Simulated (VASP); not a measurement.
# Which face does Mo expose?, part 2 of 6

How do surface energy, work function and relaxation of Mo depend on the face?

VASP 6.6.1; PBEsol; plane waves and PAW (Mo).

So far. Step 3 (The bulk reference, job self-consistent run, k-mesh …): The run ends at a pressure of -0.96 GPa.

### Step 4. Relaxing the slab, 7 atoms, face Mo(110)

System of this step: Mo(110). The cell holds 7 atoms: 7 Mo. Cell: a = 3.122 Å, b = 2.703 Å, c = 28.244 Å, α = 90.0°, β = 90.0°, γ = 54.7°. It derives from Mo. 7 layers of bcc Mo, cut at this functional's lattice. Vacuum lies along c.

All atoms relax at the fixed cell.

The input, INCAR:

```
SYSTEM = Mo
PREC = Normal
ENCUT = 320
EDIFF = 1E-05
NELM = 120
ISMEAR = 1
SIGMA = 0.15
LREAL = .FALSE.
ALGO = Fast
GGA = PS
NBANDS = 28
LASPH = .TRUE.
LORBIT = 11
LWAVE = .FALSE.
LCHARG = .FALSE.
KPAR = 4
IBRION = 2
NSW = 40
ISIF = 2
EDIFFG = -0.03
POTIM = 0.4
MAXMIX = 40
```

The input, POSCAR:

```
Mo
1.0
    3.1216617142      0.0000000000      0.0000000000
    1.5608308571      2.2073481667      0.0000000000
    0.0000000000      0.0000000000     28.2440890001
Mo
7
Direct
    0.0000000000      0.0000000000      0.2655422900
    0.5000000000      0.0000000000      0.3436948600
    0.0000000000      0.0000000000      0.4218474300
    0.5000000000      0.0000000000      0.5000000000
    0.0000000000      0.0000000000      0.5781525700
    0.5000000000      0.0000000000      0.6563051400
    0.0000000000      0.0000000000      0.7344577100
```

The input, KPOINTS:

```
Automatic mesh
0
Gamma
13 13 1
0 0 0
```

The projector-augmented-wave data sets are Mo (PBE family, release 64).

Launch:

```
$ mpirun -np 4 vasp_std
```

The log of the run:

```text
[banner, memory and clock lines left out]
running    4 mpi-ranks, on    1 nodes
 distrk:  each k-point on    1 cores,    4 groups
 distr:  one band on    1 cores,    1 groups

 POSCAR found type information on POSCAR Mo
 POSCAR found :  1 types and       7 ions
 [... a notice as in an earlier step ...]

 LDA part: xc-table for (Slater+PW92), standard interpolation
 POSCAR, INCAR and KPOINTS ok, starting setup
 FFT: planning ... GRIDC
 FFT: planning ... GRID_SOFT
 FFT: planning ... GRID
 WAVECAR not read
 entering main loop
       N       E                     dE             d eps       ncg     rms          rms(c)
DAV:   1     0.138376677275E+03    0.13838E+03   -0.13548E+04  2768   0.850E+02
DAV:   2    -0.665233592102E+02   -0.20490E+03   -0.19499E+03  3532   0.222E+02
DAV:   3    -0.851673663805E+02   -0.18644E+02   -0.17816E+02  4184   0.572E+01
DAV:   4    -0.861198647507E+02   -0.95250E+00   -0.91499E+00  4212   0.125E+01
DAV:   5    -0.861785780581E+02   -0.58713E-01   -0.54653E-01  4392   0.242E+00    0.400E+01
RMM:   6    -0.933022581788E+02   -0.71237E+01   -0.51700E+01  3545   0.215E+01    0.191E+01
RMM:   7    -0.155381741044E+03   -0.62079E+02   -0.16953E+02  4273   0.461E+01    0.266E+01
RMM:   8    -0.844802150001E+02    0.70902E+02   -0.22387E+01  2809   0.218E+01    0.111E+01
RMM:   9    -0.805150888116E+02    0.39651E+01   -0.12782E+01  3475   0.111E+01    0.511E+00
RMM:  10    -0.802556187668E+02    0.25947E+00   -0.26193E+00  3769   0.527E+00    0.370E+00
RMM:  11    -0.802772338380E+02   -0.21615E-01   -0.50523E-01  3904   0.206E+00    0.333E+00
RMM:  12    -0.799892780453E+02    0.28796E+00   -0.44219E-01  3142   0.228E+00    0.208E+00
RMM:  13    -0.798747860905E+02    0.11449E+00   -0.37650E-01  3470   0.170E+00    0.103E+00
RMM:  14    -0.798594353811E+02    0.15351E-01   -0.30436E-01  3724   0.135E+00    0.590E-01
RMM:  15    -0.798611657035E+02   -0.17303E-02   -0.79732E-02  3572   0.750E-01    0.452E-01
RMM:  16    -0.798619034995E+02   -0.73780E-03   -0.14422E-02  3290   0.340E-01    0.274E-01
RMM:  17    -0.798620956989E+02   -0.19220E-03   -0.13775E-02  3331   0.309E-01    0.125E-01
RMM:  18    -0.798624198966E+02   -0.32420E-03   -0.72057E-03  3590   0.229E-01    0.700E-02
RMM:  19    -0.798625386886E+02   -0.11879E-03   -0.30301E-03  2964   0.140E-01    0.465E-02
RMM:  20    -0.798626542805E+02   -0.11559E-03   -0.15549E-03  3424   0.734E-02    0.218E-02
RMM:  21    -0.798627597536E+02   -0.10547E-03   -0.10516E-03  3064   0.454E-02    0.153E-02
RMM:  22    -0.798628197706E+02   -0.60017E-04   -0.48067E-04  2192   0.261E-02    0.119E-02
RMM:  23    -0.798628761223E+02   -0.56352E-04   -0.39794E-04  1849   0.183E-02    0.823E-03
RMM:  24    -0.798629205265E+02   -0.44404E-04   -0.19155E-04  1762   0.129E-02    0.535E-03
RMM:  25    -0.798629562788E+02   -0.35752E-04   -0.16213E-04  1771   0.135E-02    0.493E-03
RMM:  26    -0.798629817909E+02   -0.25512E-04   -0.68191E-05  1677   0.920E-03    0.230E-03
RMM:  27    -0.798629911061E+02   -0.93151E-05   -0.54903E-05  1245   0.602E-03
|                                                                             |
|               ----> ADVICE to this user running VASP <----                  |
|                                                                             |
|     Your highest band is occupied at some k-points! Unless you are          |
|     performing a calculation for an insulator or semiconductor, without     |
|     unoccupied bands, you have included TOO FEW BANDS!! Please increase     |
|     the parameter NBANDS in file INCAR to ensure that the highest band      |
|     is unoccupied at all k-points. It is always recommended to include      |
|     a few unoccupied bands to accelerate the convergence of                 |
|     molecular-dynamics runs (even for insulators or semiconductors),        |
|     since the presence of unoccupied bands improves wavefunction            |
|     prediction and helps to suppress 'band-crossings'.                      |
|                                                                             |

   1 F= -.79862991E+02 E0= -.79864559E+02  d E =-.798630E+02
 curvature:   0.00 expect dE= 0.000E+00 dE for cont linesearch  0.000E+00
 trial: gam= 0.00000 g(F)=  0.737E-01 g(S)=  0.000E+00 ort = 0.000E+00 (trialstep = 0.100E+01)
 search vector abs. value=  0.737E-01
 bond charge predicted
       N       E                     dE             d eps       ncg     rms          rms(c)
DAV:   1    -0.799153040031E+02   -0.52322E-01   -0.88058E+00  2856   0.140E+01    0.767E-01
RMM:   2    -0.799737356809E+02   -0.58432E-01   -0.18545E-01  2992   0.173E+00    0.118E+00
RMM:   3    -0.799168820624E+02    0.56854E-01   -0.50244E-02  2905   0.977E-01    0.524E-01
RMM:   4    -0.799167145175E+02    0.16754E-03   -0.22342E-02  3367   0.449E-01    0.217E-01
RMM:   5    -0.799169167094E+02   -0.20219E-03   -0.41400E-03  3306   0.217E-01    0.848E-02
RMM:   6    -0.799166886716E+02    0.22804E-03   -0.19408E-03  3710   0.114E-01    0.500E-02
RMM:   7    -0.799167999751E+02   -0.11130E-03   -0.47589E-04  3396   0.539E-02    0.397E-02
RMM:   8    -0.799168927754E+02   -0.92800E-04   -0.24009E-04  3064   0.392E-02    0.212E-02
RMM:   9    -0.799169352242E+02   -0.42449E-04   -0.81250E-05  2159   0.217E-02    0.649E-03
RMM:  10    -0.799169377668E+02   -0.25426E-05   -0.13028E-05  1772   0.128E-02
|                                                                             |
|               ----> ADVICE to this user running VASP <----                  |
|                                                                             |
|     Your highest band is occupied at some k-points! Unless you are          |
|     performing a calculation for an insulator or semiconductor, without     |
|     unoccupied bands, you have included TOO FEW BANDS!! Please increase     |
|     the parameter NBANDS in file INCAR to ensure that the highest band      |
|     is unoccupied at all k-points. It is always recommended to include      |
|     a few unoccupied bands to accelerate the convergence of                 |
|     molecular-dynamics runs (even for insulators or semiconductors),        |
|     since the presence of unoccupied bands improves wavefunction            |
|     prediction and helps to suppress 'band-crossings'.                      |
|                                                                             |

   2 F= -.79916938E+02 E0= -.79917694E+02  d E =-.539467E-01
[...]
|     Your highest band is occupied at some k-points! Unless you are          |
[... from here on, the cycles between the ionic steps are left out ...]
   3 F= -.79930095E+02 E0= -.79930008E+02  d E =-.671035E-01
[...]
|     Your highest band is occupied at some k-points! Unless you are          |
   4 F= -.79935276E+02 E0= -.79935089E+02  d E =-.518156E-02
   5 F= -.79936502E+02 E0= -.79936240E+02  d E =-.640788E-02
   6 F= -.79937177E+02 E0= -.79936918E+02  d E =-.674476E-03
   7 F= -.79938763E+02 E0= -.79938469E+02  d E =-.226030E-02
   8 F= -.79939921E+02 E0= -.79939538E+02  d E =-.341857E-02
   9 F= -.79939668E+02 E0= -.79939090E+02  d E =0.252772E-03
 trial-energy change:    0.000253  1 .order    0.000280   -0.000544    0.001105
 step:   1.2273(harm=  1.2273)  dis= 0.00177  next Energy=   -79.940011 (dE=-0.897E-04)
 bond charge predicted
       N       E                     dE             d eps       ncg     rms          rms(c)
DAV:   1    -0.799400096206E+02   -0.34911E-03   -0.14228E-01  2776   0.179E+00    0.923E-02
RMM:   2    -0.799399704761E+02    0.39144E-04   -0.97654E-04  2844   0.161E-01    0.561E-03
RMM:   3    -0.799400094860E+02   -0.39010E-04   -0.41422E-04  3358   0.614E-02    0.157E-03
RMM:   4    -0.799400133371E+02   -0.38511E-05   -0.48407E-05  2128   0.232E-02
|                                                                             |
|               ----> ADVICE to this user running VASP <----                  |
|                                                                             |
|     Your highest band is occupied at some k-points! Unless you are          |
|     performing a calculation for an insulator or semiconductor, without     |
|     unoccupied bands, you have included TOO FEW BANDS!! Please increase     |
|     the parameter NBANDS in file INCAR to ensure that the highest band      |
|     is unoccupied at all k-points. It is always recommended to include      |
|     a few unoccupied bands to accelerate the convergence of                 |
|     molecular-dynamics runs (even for insulators or semiconductors),        |
|     since the presence of unoccupied bands improves wavefunction            |
|     prediction and helps to suppress 'band-crossings'.                      |
|                                                                             |

  10 F= -.79940013E+02 E0= -.79939568E+02  d E =-.922952E-04
 curvature:  -0.80 expect dE=-0.587E-05 dE for cont linesearch -0.163E-05
 trial: gam=-0.13006 g(F)=  0.730E-05 g(S)=  0.000E+00 ort = 0.197E-04 (trialstep = 0.322E+01)
 search vector abs. value=  0.542E-05
 reached required accuracy - stopping structural energy minimisation
```

Wall time 9.4 min (4 MPI ranks of AMD EPYC 7571, shared host); peak memory 0.8 GiB; 33 min of CPU time.

OUTCAR, selected parts (step 4):

```text
  LATTYP: Found a base centered orthorhombic cell.
 ALAT       =     3.1216617142
 B/A-ratio  =     1.4142135624
 C/A-ratio  =     9.0477737775

 Subroutine GETGRP returns: Found  8 space group operations
 (whereof  8 operations were pure point group operations)

The static configuration has the point symmetry D_2h.

 Found     49 irreducible k-points:

   k-points           NKPTS =     49   k-points in BZ     NKDIM =     49   number of bands    NBANDS=     28

   dimension x,y,z NGX =    14 NGY =   12 NGZ =  126
   dimension x,y,z NGXF=    28 NGYF=   24 NGZF=  252

   ENCUT  =  320.0 eV  23.52 Ry    4.85 a.u.   4.55  3.94 41.20*2*pi/ulx,y,z

   NELECT =      42.0000    total number of electrons

 E-fermi :   1.8149

 k-point     1 :       0.0000    0.0000    0.0000
  band No.  band energies     occupation
    ...
     19       0.4586      2.00000
     20       0.6230      2.00000
     21       0.8758      2.00000
     22       1.6563      2.06022
     23       1.7447      1.70420
     24       2.6589     -0.00000
     25       2.8801     -0.00000
     26       2.9431     -0.00000
     27       3.0385     -0.00000
     28       3.0541     -0.00000

 k-point     2 :       0.0769    0.0000    0.0000
  band No.  band energies     occupation
    ...
     18       0.3014      2.00000
     19       0.5560      2.00000
     20       0.7183      2.00000
     21       1.1731      2.00000
     22       1.2695      2.00000
     23       2.0179     -0.06667
     24       2.1775     -0.00332
     25       2.5537     -0.00000
     26       2.7218     -0.00000
     27       2.8205     -0.00000
    ...

  Total       -3.5052424     -3.0657197     -0.3287704     -0.0000000      0.0000000      0.0000000
  in kB      -28.8565488    -25.2382236     -2.7065688     -0.0000000      0.0000000      0.0000000
  external PRESSURE =     -18.9337804 kB  Pullay stress =       0.0000000 kB

  energy-cutoff  :      320.00
  volume of cell :      194.62
      direct lattice vectors                 reciprocal lattice vectors
     3.121661714  0.000000000  0.000000000     0.320342206 -0.226516146  0.000000000
     1.560830857  2.207348167  0.000000000     0.000000000  0.453032292  0.000000000
     0.000000000  0.000000000 28.244089000     0.000000000  0.000000000  0.035405638

 POSITION                                       TOTAL-FORCE (eV/Angst)
 -----------------------------------------------------------------------------------
      0.00000      0.00000      7.59285         0.000000      0.000000      0.003866
      1.56083      0.00000      9.69378        -0.000000      0.000000     -0.008658
      0.00000      0.00000     11.91414        -0.000000     -0.000000     -0.002165
      1.56083      0.00000     14.12204        -0.000000      0.000000     -0.000000
      0.00000      0.00000     16.32995        -0.000000      0.000000      0.002165
      1.56083      0.00000     18.55031        -0.000000     -0.000000      0.008658
      0.00000      0.00000     20.65124         0.000000     -0.000000     -0.003866
 -----------------------------------------------------------------------------------
    total drift:                                0.000000     -0.000000      0.000000

  FREE ENERGIE OF THE ION-ELECTRON SYSTEM (eV)
  ---------------------------------------------------
  free  energy   TOTEN  =       -79.9400133371 eV

  energy  without entropy=      -79.9386773184  energy(sigma->0) =      -79.93956800

 total charge
# of ion       s       p       d       tot
------------------------------------------
    1        0.520   0.432   4.350   5.302
    2        0.540   0.594   4.415   5.549
    3        0.528   0.580   4.371   5.479
    4        0.531   0.593   4.358   5.481
    5        0.528   0.580   4.371   5.479
    6        0.540   0.594   4.415   5.549
    7        0.520   0.432   4.350   5.302
--------------------------------------------------
tot          3.707   3.805  30.629  38.141

[... 1 part as in an earlier step ...]

[... 7 further parts left out ...]
```

The run keeps the 8 symmetry operations of its start, so it cannot find a distortion of lower symmetry.

Step by step:

```tsv
step	energy less that of the first step (eV)	largest force (eV/Å)
1	0.0000	0.6923
2	-0.0539	0.3856
3	-0.0671	0.2238
4	-0.0723	0.0807
5	-0.0735	0.0526
6	-0.0742	0.0477
7	-0.0758	0.0381
8	-0.0769	0.0365
9	-0.0767	0.0599
10	-0.0770	0.0087
```

The atoms that moved most (Å):

```tsv
atom	dx	dy	dz	length
Mo7	0.000	0.000	-0.093	0.093
Mo1	0.000	0.000	0.093	0.093
Mo6	0.000	0.000	0.014	0.014
Mo2	0.000	0.000	-0.014	0.014
```

The relaxed structure:

```
Mo
1.0
     3.12166    0.00000    0.00000
     1.56083    2.20735    0.00000
     0.00000    0.00000   28.24409
Mo
7
Direct
  0.00000 0.00000 0.26883
  0.50000 0.00000 0.34321
  0.00000 0.00000 0.42183
  0.50000 0.00000 0.50000
  0.00000 0.00000 0.57817
  0.50000 0.00000 0.65679
  0.00000 0.00000 0.73117
```

This step gave:

- electronic cycles: 81
- electrons: 42
- free energy (TOTEN): -79.9400 eV
- energy at zero smearing: -79.9396 eV
- Fermi energy: 1.815 eV

The run ended after 10 ionic steps, 0.077 eV below its first step, once the forces on the free atoms met EDIFFG = -0.03.

The program warns that the highest band is occupied in this run, so too few bands may distort its numbers.

### Rerun: too few bands

The log of the relaxation in step 4 has this warning:

```text
 -----------------------------------------------------------------------------
|                                                                             |
|               ----> ADVICE to this user running VASP <----                  |
|                                                                             |
|     Your highest band is occupied at some k-points! Unless you are          |
|     performing a calculation for an insulator or semiconductor, without     |
|     unoccupied bands, you have included TOO FEW BANDS!! Please increase     |
|     the parameter NBANDS in file INCAR to ensure that the highest band      |
|     is unoccupied at all k-points. It is always recommended to include      |
|     a few unoccupied bands to accelerate the convergence of                 |
|     molecular-dynamics runs (even for insulators or semiconductors),        |
|     since the presence of unoccupied bands improves wavefunction            |
|     prediction and helps to suppress 'band-crossings'.                      |
|                                                                             |
 -----------------------------------------------------------------------------
```

With 28 bands, the top one holds electrons at some k points. With no empty band above it, the run can't tell whether further states should hold some too. If they should, the Fermi level and all that follows from it are off.

The rerun has more bands. Changes to INCAR:

```diff
-NBANDS = 28
+NBANDS = 48
```

Started by `mpirun -np 4 vasp_std`, it ends with:

```text
RMM:   2    -0.799397686315E+02    0.10798E-03   -0.63271E-04  4704   0.981E-02    0.832E-03
RMM:   3    -0.799397852886E+02   -0.16657E-04   -0.59585E-05  4596   0.276E-02    0.564E-03
RMM:   4    -0.799397864141E+02   -0.11255E-05   -0.75864E-06  3126   0.969E-03
  11 F= -.79939786E+02 E0= -.79939548E+02  d E =-.525394E-03
 trial-energy change:   -0.000525  1 .order   -0.000557   -0.000855   -0.000259
 step:   1.5754(harm=  1.5754)  dis= 0.00761  next Energy=   -79.939875 (dE=-0.614E-03)
 reached required accuracy - stopping structural energy minimisation
```

Before and after:

| run | bands | energy (eV) | Fermi energy (eV) | wall time |
| --- | --- | --- | --- | --- |
| first run | 28 | -79.9396 | 1.815 | 9.4 min |
| the same again | 28 | -79.9396 | 1.815 | 2.2 min |
| test | 40 | -79.9395 | 1.815 | 2.4 min |
| rerun | 48 | -79.9395 | 1.815 | 2.6 min |

The last two rows agree within 0.001 eV, so these results are converged in this setting to about that. The warning on the bands is gone from the rerun's log. The first run was on 4 MPI ranks of AMD EPYC 7571, shared host. The new runs used another build of VASP 6.6.1, on 4 MPI ranks of AMD EPYC (Zen 3) in a virtual machine, shared host.

The energy goes from -79.9396 to -79.9395 eV. The other numbers above are still those of the first settings.

(Continued in part 3 of 6.)

[Lines on the potential files, build, host, timing and source positions are cut from VASP's logs without a mark.]

[Logs are printed without paths, hosts, clocks, repeated set-up lines and the standing remarks that a program may print on its own settings, such as how far it seeks lower states.]

[Hosts, paths, dates, database ids (printed as entryN), source tags and the programs' standing remarks are cut or masked in the printed files.]

[Runs that stopped without an error message from VASP are left out.]

[In band tables of VASP the shares of atoms and orbitals are scaled to a sum of 1 inside the atoms' spheres.]
